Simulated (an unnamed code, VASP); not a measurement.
**W2C: VASP beside the unnamed code**

Aim: how closely do two programs agree when they are given the same cell, functional and k mesh? The cell is taken from a series of runs on this material, whose earlier steps may have relaxed, scaled, displaced or heated it; both programs get it as it stands.

Program: the unnamed code. Level of theory: plane waves, with VASP 6.6.1 beside it; PBE. Results are calculated unless marked as measured.

## Step 1: The starting structure

The cell holds 3 atoms: 1 C and 2 W. Cell: a = 2.874 Å, b = 2.896 Å, c = 28.600 Å, α = 90.0°, β = 90.0°, γ = 119.8°. Vacuum lies along c.

As a file:

```xyz
3
Lattice="2.8739 0.0000 0.0000 -1.4370 2.5138 0.0000 0.0000 0.0000 28.6000" Properties=species:S:1:pos:R:3
C     0.0000    0.0000   10.0000
W     0.0000    1.6658   11.3132
W     1.4370    0.8479    8.6868
```

## Step 2: VASP: zone-centre phonons, PBE

Second derivatives magnify differences that forces hide, and they need a tight electronic threshold.

Lines of VASP's logs that name or quote its potential files are left out.

Input file INCAR:

```
SYSTEM = W2C
PREC = Accurate
ENCUT = 600
EDIFF = 1E-08
NELM = 120
ISMEAR = 1
SIGMA = 0.2
LREAL = .FALSE.
ALGO = Normal
GGA = PE
NBANDS = 14
LASPH = .TRUE.
LORBIT = 11
LWAVE = .FALSE.
LCHARG = .FALSE.
ISIF = 2
LDIPOL = .TRUE.
IDIPOL = 3
DIPOL = 0.5 0.5 0.35
LVHAR = .TRUE.
IBRION = 8
GGA_COMPAT = .FALSE.
NELMDL = -8
KPAR = 2
```

Input file POSCAR:

```
W2C
1.0
    2.8739283236      0.0000000000      0.0000000000
   -1.4369641618      2.5137838863      0.0000000000
    0.0000000000      0.0000000000     28.6000000000
C W
1 2
Direct
    0.0000000000      0.0000000000      0.3496503497
    0.3313426820      0.6626853640      0.3955656358
    0.6686573180      0.3373146360      0.3037350636
```

Input file KPOINTS:

```
Automatic mesh
0
Gamma
18 18 1
0 0 0
```

Potentials, in the order of the species: C and W (PBE family, release 64).

Command:

```bash
$ mpirun -np 2 vasp_std
```

Numbers of over 12 decimals in the logs are rounded to 6 here.

The program printed:

```text
[banner, memory and clock lines left out]
running    2 mpi-ranks, on    1 nodes
 distrk:  each k-point on    1 cores,    2 groups
 distr:  one band on    1 cores,    1 groups

 POSCAR found type information on POSCAR C W
 POSCAR found :  2 types and       3 ions
 LDA part: xc-table for (Slater+PW92), standard interpolation
 POSCAR, INCAR and KPOINTS ok, starting setup
 FFT: planning ... GRIDC
 FFT: planning ... GRID_SOFT
 FFT: planning ... GRID
 WAVECAR not read
 entering main loop
       N       E                     dE             d eps       ncg     rms          rms(c)
DAV:   1     0.105330522137E+03    0.10533E+03   -0.55955E+03  2548   0.918E+02
DAV:   2    -0.231479817612E+02   -0.12848E+03   -0.12192E+03  4504   0.179E+02
DAV:   3    -0.363051045408E+02   -0.13157E+02   -0.12702E+02  3580   0.674E+01
DAV:   4    -0.367605969655E+02   -0.45549E+00   -0.44863E+00  3754   0.147E+01
DAV:   5    -0.367733387700E+02   -0.12742E-01   -0.12721E-01  3562   0.209E+00
DAV:   6    -0.367739572242E+02   -0.61845E-03   -0.61834E-03  4050   0.398E-01
DAV:   7    -0.367739647986E+02   -0.75743E-05   -0.75746E-05  3650   0.398E-02
DAV:   8    -0.367739649496E+02   -0.15101E-06   -0.15098E-06  4046   0.437E-03    0.364E+01
DAV:   9    -0.324446693951E+02    0.43293E+01   -0.19621E+01  3296   0.265E+01    0.129E+01
DAV:  10    -0.321804158991E+02    0.26425E+00   -0.19141E+00  2780   0.994E+00    0.653E+00
DAV:  11    -0.321363435581E+02    0.44072E-01   -0.22820E-01  3526   0.357E+00    0.798E-01
DAV:  12    -0.321279846574E+02    0.83589E-02   -0.32898E-02  3526   0.108E+00    0.260E-01
DAV:  13    -0.321270194233E+02    0.96523E-03   -0.48970E-03  3532   0.482E-01    0.942E-02
DAV:  14    -0.321269256748E+02    0.93749E-04   -0.18102E-04  3774   0.110E-01    0.594E-02
[...]
DAV:  21    -0.321272014048E+02   -0.11617E-04   -0.86700E-07  3334   0.265E-03    0.796E-04
DAV:  22    -0.321272085455E+02   -0.71407E-05   -0.22401E-07  3084   0.112E-03    0.649E-04
DAV:  23    -0.321272117685E+02   -0.32230E-05   -0.88028E-08  2902   0.772E-04    0.141E-04
DAV:  24    -0.321272133188E+02   -0.15503E-05   -0.47451E-08  2910   0.575E-04    0.120E-04
DAV:  25    -0.321272134461E+02   -0.12722E-06   -0.17449E-09  2654   0.177E-04    0.713E-05
DAV:  26    -0.321272136072E+02   -0.16110E-06   -0.30080E-09  2394   0.145E-04    0.117E-05
DAV:  27    -0.321272136471E+02   -0.39954E-07   -0.88598E-10  2362   0.847E-05    0.256E-05
DAV:  28    -0.321272136532E+02   -0.60936E-08   -0.11575E-10  2252   0.400E-05
   1 F= -.32127214E+02 E0= -.32127563E+02  d E =0.104677E-02
 Linear response reoptimize wavefunctions to high precision
DAV:   1    -0.321272136566E+02   -0.33842E-08   -0.52657E-11  2366   0.271E-05
DAV:   2    -0.321272136566E+02    0.63665E-11    0.11242E-11  2096   0.152E-05
 Linear response DOF=           6
 Linear response progress:
  Degree of freedom:   1/  6
       N       E                     dE             d eps       ncg     rms          rms(c)
RMM:   1    -0.119417101719E+00   -0.11942E+00    0.69676E-02  6248   0.204E+00
RMM:   2    -0.117781442069E+00    0.16357E-02   -0.45157E-03  4102   0.531E-01    0.261E-01
RMM:   3    -0.118076319726E+00   -0.29488E-03   -0.85661E-04  4016   0.180E-01    0.140E-01
RMM:   4    -0.119154275985E+00   -0.10780E-02   -0.76961E-04  3919   0.157E-01    0.233E-02
RMM:   5    -0.118988633117E+00    0.16564E-03   -0.36751E-05  4193   0.410E-02    0.226E-03
RMM:   6    -0.119010754882E+00   -0.22122E-04   -0.26575E-06  4533   0.818E-03    0.120E-03
RMM:   7    -0.118996280858E+00    0.14474E-04   -0.16777E-07  4212   0.293E-03    0.415E-04
RMM:   8    -0.119002081650E+00   -0.58008E-05   -0.16736E-08  4320   0.107E-03    0.121E-04
RMM:   9    -0.119001097859E+00    0.98379E-06    0.30335E-09  4529   0.330E-04    0.142E-05
RMM:  10    -0.119001074169E+00    0.23690E-07   -0.85252E-09  4789   0.829E-05    0.661E-06
RMM:  11    -0.119001074004E+00    0.16489E-09    0.32738E-09  4573   0.276E-05    0.312E-06
 first order change of Fermi-energy   0.90719E-03
 force on displaced ion       1 direction 1 : -15.058   0.000   0.000
 Linear response progress:
  Degree of freedom:   2/  6
       N       E                     dE             d eps       ncg     rms          rms(c)
RMM:   1    -0.119499803497E+00   -0.11950E+00    0.72850E-02  6251   0.205E+00
RMM:   2    -0.117930921874E+00    0.15689E-02   -0.47365E-03  4098   0.542E-01    0.264E-01
RMM:   3    -0.118210106608E+00   -0.27918E-03   -0.91161E-04  4006   0.184E-01    0.142E-01
RMM:   4    -0.119289959299E+00   -0.10799E-02   -0.81493E-04  3936   0.159E-01    0.249E-02
RMM:   5    -0.119230410066E+00    0.59549E-04   -0.55585E-05  4317   0.431E-02    0.248E-02
RMM:   6    -0.119117400587E+00    0.11301E-03   -0.19814E-05  4173   0.230E-02    0.210E-03
RMM:   7    -0.119131619902E+00   -0.14219E-04   -0.85030E-07  4363   0.486E-03    0.910E-04
RMM:   8    -0.119126245385E+00    0.53745E-05   -0.55397E-08  4435   0.137E-03    0.201E-04
RMM:   9    -0.119126713129E+00   -0.46774E-06    0.12221E-08  4532   0.382E-04    0.868E-05
RMM:  10    -0.119126546526E+00    0.16660E-06    0.49044E-09  4647   0.126E-04    0.224E-05
RMM:  11    -0.119126716973E+00   -0.17045E-06    0.14012E-08  4560   0.462E-05    0.102E-05
RMM:  12    -0.119126701098E+00    0.15875E-07    0.42080E-09  4784   0.187E-05    0.386E-06
[...]
RMM:  13    -0.142626129471E+00    0.10047E-05   -0.19769E-07  4483   0.584E-04    0.130E-04
RMM:  14    -0.142625180942E+00    0.94853E-06    0.45655E-09  4698   0.481E-04    0.583E-05
RMM:  15    -0.142624331379E+00    0.84956E-06    0.85263E-08  4547   0.234E-04    0.178E-05
RMM:  16    -0.142624043847E+00    0.28753E-06    0.25398E-08  4575   0.125E-04    0.140E-05
RMM:  17    -0.142624072073E+00   -0.28226E-07    0.25674E-09  4635   0.566E-05    0.737E-06
RMM:  18    -0.142624207950E+00   -0.13588E-06   -0.15435E-08  4463   0.362E-05    0.114E-05
RMM:  19    -0.142624353741E+00   -0.14579E-06   -0.50378E-09  4463   0.218E-05    0.531E-06
RMM:  20    -0.142624607068E+00   -0.25333E-06   -0.13583E-08  4353   0.191E-05    0.185E-06
RMM:  21    -0.142624650019E+00   -0.42951E-07   -0.11227E-08  4420   0.745E-06    0.134E-06
RMM:  22    -0.142624687454E+00   -0.37435E-07    0.33411E-09  3980   0.648E-06    0.255E-07
RMM:  23    -0.142624686532E+00    0.92244E-09    0.58883E-10  2926   0.409E-06    0.134E-07
 first order change of Fermi-energy  -0.26414E-01
 force on displaced ion       1 direction 3 :   0.000   0.084 -18.130
 Linear response progress:
  Degree of freedom:   4/  6
       N       E                     dE             d eps       ncg     rms          rms(c)
RMM:   1    -0.110488582235E+00   -0.11049E+00   -0.98612E-02  8095   0.195E+00
RMM:   2    -0.108323810349E+00    0.21648E-02   -0.32984E-03  7051   0.366E-01    0.199E-01
RMM:   3    -0.107304328106E+00    0.10195E-02   -0.52498E-04  7393   0.130E-01    0.119E-01
RMM:   4    -0.106737333762E+00    0.56699E-03   -0.58745E-04  7300   0.146E-01    0.189E-02
RMM:   5    -0.106757846083E+00   -0.20512E-04   -0.13385E-05  8172   0.198E-02    0.456E-03
RMM:   6    -0.106758757150E+00   -0.91107E-06   -0.21320E-06  7971   0.677E-03    0.343E-03
RMM:   7    -0.106758441843E+00    0.31531E-06   -0.52033E-07  7698   0.318E-03    0.697E-04
RMM:   8    -0.106756213307E+00    0.22285E-05   -0.42147E-08  8045   0.996E-04    0.154E-04
RMM:   9    -0.106755718722E+00    0.49458E-06   -0.33777E-09  8446   0.273E-04    0.629E-05
RMM:  10    -0.106755589134E+00    0.12959E-06    0.31412E-09  8006   0.115E-04    0.223E-05
RMM:  11    -0.106755606488E+00   -0.17354E-07    0.55310E-09  8406   0.363E-05    0.837E-06
RMM:  12    -0.106755622475E+00   -0.15987E-07    0.12273E-09  7980   0.188E-05    0.162E-06
RMM:  13    -0.106755627629E+00   -0.51538E-08   -0.17561E-08  8375   0.870E-06    0.659E-07
 first order change of Fermi-energy  -0.11148E-02
 force on displaced ion       2 direction 1 :  -6.786   0.021  -0.001
 Linear response progress:
  Degree of freedom:   5/  6
       N       E                     dE             d eps       ncg     rms          rms(c)
RMM:   1    -0.110546900603E+00   -0.11055E+00   -0.98689E-02  4514   0.194E+00
RMM:   2    -0.108380980327E+00    0.21659E-02   -0.33211E-03  3923   0.368E-01    0.200E-01
RMM:   3    -0.107380614747E+00    0.10004E-02   -0.52274E-04  4096   0.130E-01    0.120E-01
RMM:   4    -0.106827823332E+00    0.55279E-03   -0.57783E-04  4028   0.145E-01    0.193E-02
RMM:   5    -0.106863098200E+00   -0.35275E-04   -0.29943E-05  4490   0.271E-02    0.189E-02
RMM:   6    -0.106847723935E+00    0.15374E-04   -0.12135E-05  4346   0.160E-02    0.248E-03
RMM:   7    -0.106848772187E+00   -0.10483E-05   -0.53944E-07  4420   0.365E-03    0.723E-04
RMM:   8    -0.106846651290E+00    0.21209E-05   -0.37450E-08  4493   0.993E-04    0.220E-04
RMM:   9    -0.106845916027E+00    0.73526E-06   -0.14510E-08  4468   0.346E-04    0.758E-05
RMM:  10    -0.106845742794E+00    0.17323E-06   -0.15772E-08  4582   0.126E-04    0.209E-05
RMM:  11    -0.106845766712E+00   -0.23918E-07   -0.18295E-08  4646   0.443E-05    0.948E-06
RMM:  12    -0.106845794157E+00   -0.27444E-07    0.10205E-08  4510   0.237E-05    0.319E-06
RMM:  13    -0.106845798224E+00   -0.40670E-08   -0.20315E-08  4706   0.118E-05    0.207E-06
 first order change of Fermi-energy  -0.17016E-01
 force on displaced ion       2 direction 2 :   0.000  -6.741  -0.050
 Linear response progress:
  Degree of freedom:   6/  6
       N       E                     dE             d eps       ncg     rms          rms(c)
RMM:   1    -0.176928663917E+00   -0.17693E+00    0.11736E-02  6757   0.263E+00
RMM:   2    -0.169979380168E+00    0.69493E-02   -0.12883E-02  4059   0.904E-01    0.668E-01
RMM:   3    -0.240804472158E+00   -0.70825E-01   -0.13429E-01  5343   0.148E+00    0.132E+00
[... 4 lines left out ...]
RMM:   8    -0.148510363186E+00   -0.50451E-04   -0.35620E-06  4359   0.828E-03    0.377E-03
RMM:   9    -0.148539622130E+00   -0.29259E-04   -0.14417E-06  4413   0.415E-03    0.176E-03
RMM:  10    -0.148574245228E+00   -0.34623E-04   -0.17417E-06  4432   0.336E-03    0.766E-04
RMM:  11    -0.148581625416E+00   -0.73802E-05   -0.19050E-06  4708   0.202E-03    0.481E-04
RMM:  12    -0.148589321214E+00   -0.76958E-05   -0.12119E-06  4691   0.174E-03    0.247E-04
RMM:  13    -0.148584993504E+00    0.43277E-05   -0.95931E-07  4820   0.108E-03    0.120E-04
RMM:  14    -0.148582597356E+00    0.23961E-05   -0.32416E-07  4656   0.521E-04    0.703E-05
RMM:  15    -0.148581137840E+00    0.14595E-05    0.14005E-08  4671   0.360E-04    0.365E-05
RMM:  16    -0.148580569020E+00    0.56882E-06   -0.40242E-08  4574   0.170E-04    0.214E-05
RMM:  17    -0.148580705658E+00   -0.13664E-06   -0.26540E-08  4659   0.501E-05    0.109E-05
RMM:  18    -0.148580981115E+00   -0.27546E-06   -0.31136E-08  4423   0.463E-05    0.937E-06
RMM:  19    -0.148581281222E+00   -0.30011E-06   -0.13229E-08  4612   0.315E-05    0.786E-06
RMM:  20    -0.148581691423E+00   -0.41020E-06   -0.11764E-08  4424   0.206E-05    0.391E-06
RMM:  21    -0.148581905480E+00   -0.21406E-06   -0.17814E-08  4528   0.122E-05    0.147E-06
RMM:  22    -0.148581972776E+00   -0.67296E-07   -0.61356E-09  4205   0.774E-06    0.140E-06
RMM:  23    -0.148581993525E+00   -0.20750E-07   -0.21081E-09  4053   0.529E-06    0.241E-07
RMM:  24    -0.148581987067E+00    0.64582E-08   -0.49710E-10  2721   0.442E-06    0.104E-07
 first order change of Fermi-energy   0.40536E+00
 force on displaced ion       2 direction 3 :  -0.000  -0.031 -16.560
 Linear response finished
```

From OUTCAR (step 2):

```text
ion  position               nearest neighbor table
   1  0.000  0.000  0.350-   2 2.12   3 2.12   2 2.12   3 2.12   3 2.12   2 2.12
   2  0.331  0.663  0.396-   1 2.12   1 2.12   1 2.12   3 3.10   3 3.10   3 3.13
   3  0.669  0.337  0.304-   1 2.12   1 2.12   1 2.12   2 3.10   2 3.10   2 3.13

  LATTYP: Found a base centered orthorhombic cell.
 ALAT       =     2.8739283236
 B/A-ratio  =     1.7493713157
 C/A-ratio  =     9.9515355916

 Subroutine GETGRP returns: Found  4 space group operations
 (whereof  2 operations were pure point group operations)

The static configuration has the point symmetry C_1h.
 The point group associated with its full space group is C_2h.

 Found     91 irreducible k-points:

   k-points           NKPTS =     91   k-points in BZ     NKDIM =     91   number of bands    NBANDS=     14

   dimension x,y,z NGX =    24 NGY =   24 NGZ =  240
   dimension x,y,z NGXF=    48 NGYF=   48 NGZF=  480

   ENCUT  =  600.0 eV  44.10 Ry    6.64 a.u.   5.74  5.78 57.12*2*pi/ulx,y,z

   NELECT =      16.0000    total number of electrons

 k-points in reciprocal lattice and weights: Automatic mesh
   0.00000000  0.00000000  0.00000000       0.003
   0.05555556 -0.00000000  0.00000000       0.012
   0.11111111 -0.00000000  0.00000000       0.012
   0.16666667 -0.00000000  0.00000000       0.012
   0.22222222 -0.00000000  0.00000000       0.012
   0.27777778  0.00000000  0.00000000       0.012
   0.33333333 -0.00000000  0.00000000       0.012
   0.38888889 -0.00000000  0.00000000       0.012
   0.44444444 -0.00000000  0.00000000       0.012
[...]
0.11111111  0.44444444  0.00000000       0.006
   0.00000000  0.50000000  0.00000000       0.003

 dipolmoment           0.000000      0.000000     -0.000000 electrons x Angstroem

 average (electrostatic) potential at core
       1 -58.2938       2 -48.7127       3 -48.7127

  Total       -0.4723029     -1.1585875     -0.0866195      0.0000000      0.0013216      0.0000000
  in kB       -3.6623621     -8.9839956     -0.6716704      0.0000000      0.0102484      0.0000000
  external PRESSURE =      -4.4393427 kB  Pullay stress =       0.0000000 kB

  energy-cutoff  :      600.00
  volume of cell :      206.62
      direct lattice vectors                 reciprocal lattice vectors
     2.873928324  0.000000000  0.000000000     0.347955790  0.198903336  0.000000000
    -1.436964162  2.513783886  0.000000000     0.000000000  0.397806671  0.000000000
     0.000000000  0.000000000 28.600000000     0.000000000  0.000000000  0.034965035

 POSITION                                       TOTAL-FORCE (eV/Angst)
 -----------------------------------------------------------------------------------
      0.00000      0.00000     10.00000         0.000000      0.000000      0.000000
      0.00000      1.66585     11.31318         0.000000      0.000494     -0.023847
      1.43696      0.84794      8.68682        -0.000000     -0.000494      0.023847
 -----------------------------------------------------------------------------------
    total drift:                                0.000000     -0.000000     -0.000006

 Eigenvectors and eigenvalues of the dynamical matrix
 ----------------------------------------------------

   1 f  =   19.860747 THz   124.788754 2PiTHz  662.483212 cm-1    82.137413 meV
             X         Y         Z           dx          dy          dz
      0.000000  0.000000 10.000000    -0.000000   -0.022914    0.967074
      0.000000  1.665848 11.313177     0.000000    0.002865   -0.179202
      1.436964  0.847936  8.686823     0.000000    0.002865   -0.179202

   2 f  =   17.874507 THz   112.308839 2PiTHz  596.229374 cm-1    73.922988 meV
             X         Y         Z           dx          dy          dz
      0.000000  0.000000 10.000000    -0.000000   -0.983802   -0.022424
      0.000000  1.665848 11.313177     0.000000    0.125682    0.004401
      1.436964  0.847936  8.686823     0.000000    0.125682    0.004401

   3 f  =   17.787905 THz   111.764701 2PiTHz  593.340633 cm-1    73.564830 meV
             X         Y         Z           dx          dy          dz
      0.000000  0.000000 10.000000    -0.984061    0.000000    0.000000
      0.000000  1.665848 11.313177     0.125744   -0.000000   -0.000000
      1.436964  0.847936  8.686823     0.125744   -0.000000   -0.000000

   4 f  =    4.572484 THz    28.729767 2PiTHz  152.521663 cm-1    18.910268 meV
             X         Y         Z           dx          dy          dz
      0.000000  0.000000 10.000000    -0.000000   -0.000000   -0.000000
      0.000000  1.665848 11.313177     0.000000    0.008746    0.707053
      1.436964  0.847936  8.686823    -0.000000   -0.008746   -0.707053

   5 f  =    2.834576 THz    17.810167 2PiTHz   94.551284 cm-1    11.722860 meV
             X         Y         Z           dx          dy          dz
      0.000000  0.000000 10.000000     0.000000   -0.000000   -0.000000
      0.000000  1.665848 11.313177    -0.707107    0.000000   -0.000000
      1.436964  0.847936  8.686823     0.707107   -0.000000    0.000000

   6 f  =    2.796494 THz    17.570887 2PiTHz   93.280985 cm-1    11.565363 meV
             X         Y         Z           dx          dy          dz
      0.000000  0.000000 10.000000    -0.000000   -0.000000    0.000000
      0.000000  1.665848 11.313177    -0.000000   -0.707053    0.008746
      1.436964  0.847936  8.686823     0.000000    0.707053   -0.008746

   7 f/i=    0.000445 THz     0.002795 2PiTHz    0.014839 cm-1     0.001840 meV
             X         Y         Z           dx          dy          dz
      0.000000  0.000000 10.000000     0.177829   -0.000000    0.000000
      0.000000  1.665848 11.313177     0.695836   -0.000000    0.000000
      1.436964  0.847936  8.686823     0.695836   -0.000000    0.000000

   8 f/i=    0.001202 THz     0.007550 2PiTHz    0.040080 cm-1     0.004969 meV
             X         Y         Z           dx          dy          dz
      0.000000  0.000000 10.000000     0.000000    0.177787   -0.000200
      0.000000  1.665848 11.313177     0.000000    0.695841   -0.000782
      1.436964  0.847936  8.686823     0.000000    0.695841   -0.000782

   9 f/i=    1.542173 THz     9.689757 2PiTHz   51.441345 cm-1     6.377911 meV
             X         Y         Z           dx          dy          dz
      0.000000  0.000000 10.000000    -0.000000   -0.000530   -0.253507
      0.000000  1.665848 11.313177    -0.000000   -0.000737   -0.684008
      1.436964  0.847936  8.686823    -0.000000   -0.000737   -0.684008

 ELASTIC MODULI CONTR FROM IONIC RELAXATION (kBar)
 Direction    XX          YY          ZZ          XY          YZ          ZX
 --------------------------------------------------------------------------------
 XX        -530.0110   -324.3930   -427.7134      0.0000     71.8657     -0.0000
 YY        -324.3930   -489.2176   -409.3780     -0.0000    -77.1473      0.0000
 ZZ        -427.7134   -409.3780   -420.1057     -0.0000     -3.5131      0.0000
 XY           0.0000     -0.0000     -0.0000    -42.4691     -0.0000     64.3167
 YZ          71.8657    -77.1473     -3.5131     -0.0000    -60.2243      0.0000
 ZX          -0.0000      0.0000      0.0000     64.3167      0.0000    -97.4034
 --------------------------------------------------------------------------------

 vacuum level on the upper side and lower side of the slab         2.471         2.471
```

Energies printed during the response cycles are not total energies of the cell. The data set W keeps the semicore shell frozen, which is cheaper and a little less accurate.

## A fault in the set-up: the dipole correction in a response run

The input of VASP's phonon run in step 2 combines linear response (IBRION = 8) with the dipole correction (LDIPOL). VASP doesn't warn of that, but in this version the combination can spoil the modes that move atoms along the normal. The modes show it: a free slab can be moved in any direction at no cost, so three of them must be zero, yet only two lie within 10 cm⁻¹ of zero.

The rerun leaves the dipole correction out. Changes to INCAR:

```diff
-LDIPOL = .TRUE.
-IDIPOL = 3
-DIPOL = 0.5 0.5 0.35
-LVHAR = .TRUE.
-KPAR = 2
+KPAR = 8
```

KPAR shares the k points among the ranks. The runs side by side:

| run | LDIPOL |
| --- | --- |
| first run | on |
| rerun | off |
| finite displacements | on |

The modes in cm⁻¹, with imaginary ones negative and each column sorted, so that a row need not be the same vibration throughout:

| no. | first run | rerun | finite displacements |
| --- | --- | --- | --- |
| 1 | -51.4 | -0.1 | -0.1 |
| 2 | 0.0 | 0.0 | 0.0 |
| 3 | 0.0 | 0.0 | 0.0 |
| 4 | 93.3 | 93.3 | 93.3 |
| 5 | 94.6 | 94.6 | 94.5 |
| 6 | 152.5 | 152.6 | 152.5 |
| 7 | 593.3 | 593.3 | 593.3 |
| 8 | 596.2 | 596.2 | 596.3 |
| 9 | 662.5 | 721.9 | 721.9 |

Finite displacements (IBRION = 6) are an independent check, and do work with the dipole correction. Row by row, the rerun and that check differ by at most 0.1 cm⁻¹. The first run was on 2 MPI ranks of Intel Xeon Platinum 8259CL at 2.50GHz (Skylake/Cascade Lake), shared host. The new runs used another build of VASP 6.6.1, on 8 MPI ranks of AMD EPYC (Zen 3) in a virtual machine, shared host.

Row by row, the first run and the rerun differ most at no. 1 (-51.4 against -0.1 cm⁻¹) and no. 9 (662.5 against 721.9 cm⁻¹). These values supersede the first ones. Other numbers and conclusions above still rest on the first settings, and may be off too.

(Continued in part 2 of 2.)

[Lines on the potential files, build, host, timing and source positions are cut from VASP's logs without a mark.]

[Logs are printed without paths, hosts, clocks, repeated set-up lines and the standing remarks that a program may print on its own settings, such as how far it seeks lower states.]

[Hosts, paths, dates, database ids (printed as entryN), source tags and the programs' standing remarks are cut or masked in the printed files.]

[VASP runs that did not converge can be left out without a line of their own.]
